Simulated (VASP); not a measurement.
Wanted: the native input for a VASP 6.6.1 run.

* Task: dielectric tensor
* Functional: r2SCAN
* Potentials or basis: VASP PAW PBE potentials, release 64 (Zn, O)
* Cutoff: 520 eV
* k mesh: 9 × 9 × 4
* Occupations: gaussian, width 0.01 eV
* Spin: no spin polarisation
* Dipole correction: no
* Further INCAR settings: ALGO = Normal; EDIFF = 1e-08

The structure of ZnO lies in POSCAR:

```
ZnO
1.0
    3.2029874582      0.0000000000      0.0000000000
   -1.6014937291      2.7738685068      0.0000000000
    0.0000000000      0.0000000000      5.1588423132
Zn O
2 2
Direct
    0.3333333333      0.6666666667     -0.0023477533
    0.6666666667      0.3333333333      0.4976522467
    0.3333333333      0.6666666667      0.3773477533
    0.6666666667      0.3333333333      0.8773477533
```

This cell differs from its parent crystal: strain -1.0%.

One way to write it, as run:

INCAR

```
SYSTEM = ZnO
PREC = Accurate
ENCUT = 520
EDIFF = 1E-8
ISMEAR = 0
SIGMA = 0.01
LREAL = .False.
LASPH = .True.
NELM = 60
ALGO = Normal
ISIF = 2
LWAVE = .False.
LCHARG = .False.
METAGGA = R2SCAN
LMIXTAU = .True.
LCALCEPS = .True.
```

KPOINTS

```
regular mesh
0
Gamma
  9 9 4
  0 0 0
```

Potentials or basis: VASP PAW PBE potentials, release 64 (Zn, O).

Run with:

```console
$ cat potpaw_PBE.64/Zn/POTCAR potpaw_PBE.64/O/POTCAR > POTCAR
$ mpirun -np 1 vasp_std > vasp.out
```

It gave:

The band gap on the k mesh is 1.28 eV. The electronic dielectric tensor (diagonal) is 4.20, 4.20, 4.22. The born charges (mean of the diagonal) is Zn +2.08; O -2.08 e.

Caveat: the cell differs from its parent crystal (strain -1.0%).

Wall time 49 min on 1 thread of Intel(R) Xeon(R) Platinum 8559C (Emerald Rapids), on a shared host, peak memory 0.7 GiB.

Refining the calculation:

The output of the VASP run above holds a warning:

```
One or more components of EFIELD_PEAD are too large for comfort. In
all probability, you are too near to the onset of Zener tunneling.
Possible SOLUTIONS:
) Choose a smaller electric field.
) Use a less dense grid of k-points.
```

The finite field is too strong for this gap and k mesh. Near the onset of Zener tunnelling the polarised state is no longer stable, and the response needn't be linear. A weaker field also needs a tight EDIFF, as the signal shrinks with it.

The run was repeated with this line in the INCAR, and nothing else changed:

```
EFIELD_PEAD = 0.002 0.002 0.002
```

The warning no longer appears.

|  | first run | second run |
| --- | --- | --- |
| electronic dielectric constant, mean of the diagonal | 4.20 | 4.14 |
| largest Born charge in size, mean of the diagonal (e) | 2.08 | 2.06 |

With the change the dielectric constant falls by 0.06 (1.4 %) and the largest Born charge falls by 0.02 e. The weaker field's signal is nearer the noise of the electronic convergence, so the difference is a guide to the uncertainty rather than a correction.

Both runs used VASP 6.6.1, the later one in a build with local bug fixes that don't change this comparison. The second took 41 min on one core of an Intel Xeon Platinum 8375C, on a shared host.
